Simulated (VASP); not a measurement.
# Sb: relaxation of the atoms with PBE

System: Sb, a slab with vacuum.

```
Sb
1.0
     3.38805    0.00000    0.00000
     0.00000    3.38805    0.00000
     0.00000    0.00000   27.97860
Sb
6
Direct
  0.25000 0.25000 0.28992
  0.75000 0.75000 0.36621
  0.25000 0.25000 0.45499
  0.75000 0.75000 0.54501
  0.25000 0.25000 0.63379
  0.75000 0.75000 0.71008
```

```yaml
Program: VASP 6.6.1
Task: relaxation of the atoms
Functional: PBE
Potentials_or_basis: VASP PAW PBE potentials, release 64 (Sb)
Cutoff: 520 eV
k_mesh: 10 × 10 × 1
Occupations: fermi-dirac, width 0.05 eV
Spin: no spin polarisation
Dipole_correction: yes
Further_INCAR_settings: ALGO = Normal; EDIFF = 1e-06; IBRION = 2; EDIFFG = -0.01; NSW = 32
```

- Energy gained by relaxing: 0.3 meV/atom
- Ionic steps: 8
- Largest force after relaxing: 0.008 eV/Å

Forces in eV/Å, atoms in the order of the input:
```
Sb   0.000  0.000 -0.008
Sb   0.000  0.000 -0.004
Sb   0.000  0.000 -0.001
Sb   0.000  0.000  0.001
Sb   0.000  0.000  0.004
Sb   0.000  0.000  0.008
```

Step by step:
```tsv
step	energy change (eV)	largest force (eV/Å)	pressure (GPa)
1	0.0000	0.0631	-0.34
2	-0.0006	0.0547	-0.32
3	-0.0017	0.0264	-0.26
4	-0.0008	0.0638	-0.13
5	-0.0019	0.0142	-0.22
6	-0.0019	0.0142	-0.22
7	-0.0019	0.0122	-0.22
8	-0.0021	0.0077	-0.23
```

Final structure:
```
Sb
1.0
     3.38805    0.00000    0.00000
     0.00000    3.38805    0.00000
     0.00000    0.00000   27.97860
Sb
6
Cartesian
  0.8470 0.8470 8.1203
  2.5410 2.5410 10.2240
  0.8470 0.8470 12.7395
  2.5410 2.5410 15.2391
  0.8470 0.8470 17.7546
  2.5410 2.5410 19.8583
```

Levels at points of the mesh, in eV from the Fermi level:
```csv
k point,band 12,band 13,band 14,band 15,band 16,band 17
"(0.00, 0.00, 0.00)",0.57,0.57,1.01,1.55,1.55,2.61
"(0.50, 0.00, 0.00)",-3.12,-0.63,-0.63,1.19,1.19,2.59
"(0.50, 0.50, 0.00)",-3.60,-2.23,-2.23,-1.17,-1.17,-0.80
```

Wall time 19 min on 1 thread of Oxide Virtual Turin-like Processor, on a shared host, peak memory 0.46 GiB.

Caveat: the highest band isn't always empty, so the run may have too few bands; spin-orbit coupling is left out, which moves the levels of the heavy elements.

Refining the calculation:

There is a warning in the output of the VASP run above:

```
Your highest band is occupied at some k-points! Unless you are
performing a calculation for an insulator or semiconductor, without
unoccupied bands, you have included TOO FEW BANDS!! Please increase
the parameter NBANDS in file INCAR to ensure that the highest band
is unoccupied at all k-points. It is always recommended to include
a few unoccupied bands to accelerate the convergence of
molecular-dynamics runs (even for insulators or semiconductors),
since the presence of unoccupied bands improves wavefunction
prediction and helps to suppress 'band-crossings'.
```

With 19 bands the highest one wasn't always empty. A run without an empty band can't tell whether further states should be occupied, and if they should, its results are off.

So the calculation was run again with this line in the INCAR, and nothing else changed:

```
NBANDS = 27
```

The warning no longer appears.

|  | first run | second run |
| --- | --- | --- |
| energy per atom, σ → 0 (eV) | -3.7617 | -3.7685 |
| pressure (GPa) | -0.23 | -0.42 |

With the change the energy per atom falls by 0.0068 eV. As far as this setting goes, the second run's values are the better ones. The other settings and the input cell are as before, and weren't tested.

Both runs used VASP 6.6.1, the later one in a build with local bug fixes that don't change this comparison. The second took 218 s on one core of an Intel Xeon Platinum 8259CL, on a shared host.

The run was launched with:

```sh
cat potpaw_PBE.64/Sb/POTCAR > POTCAR
mpirun -np 1 vasp_std > vasp.out
```
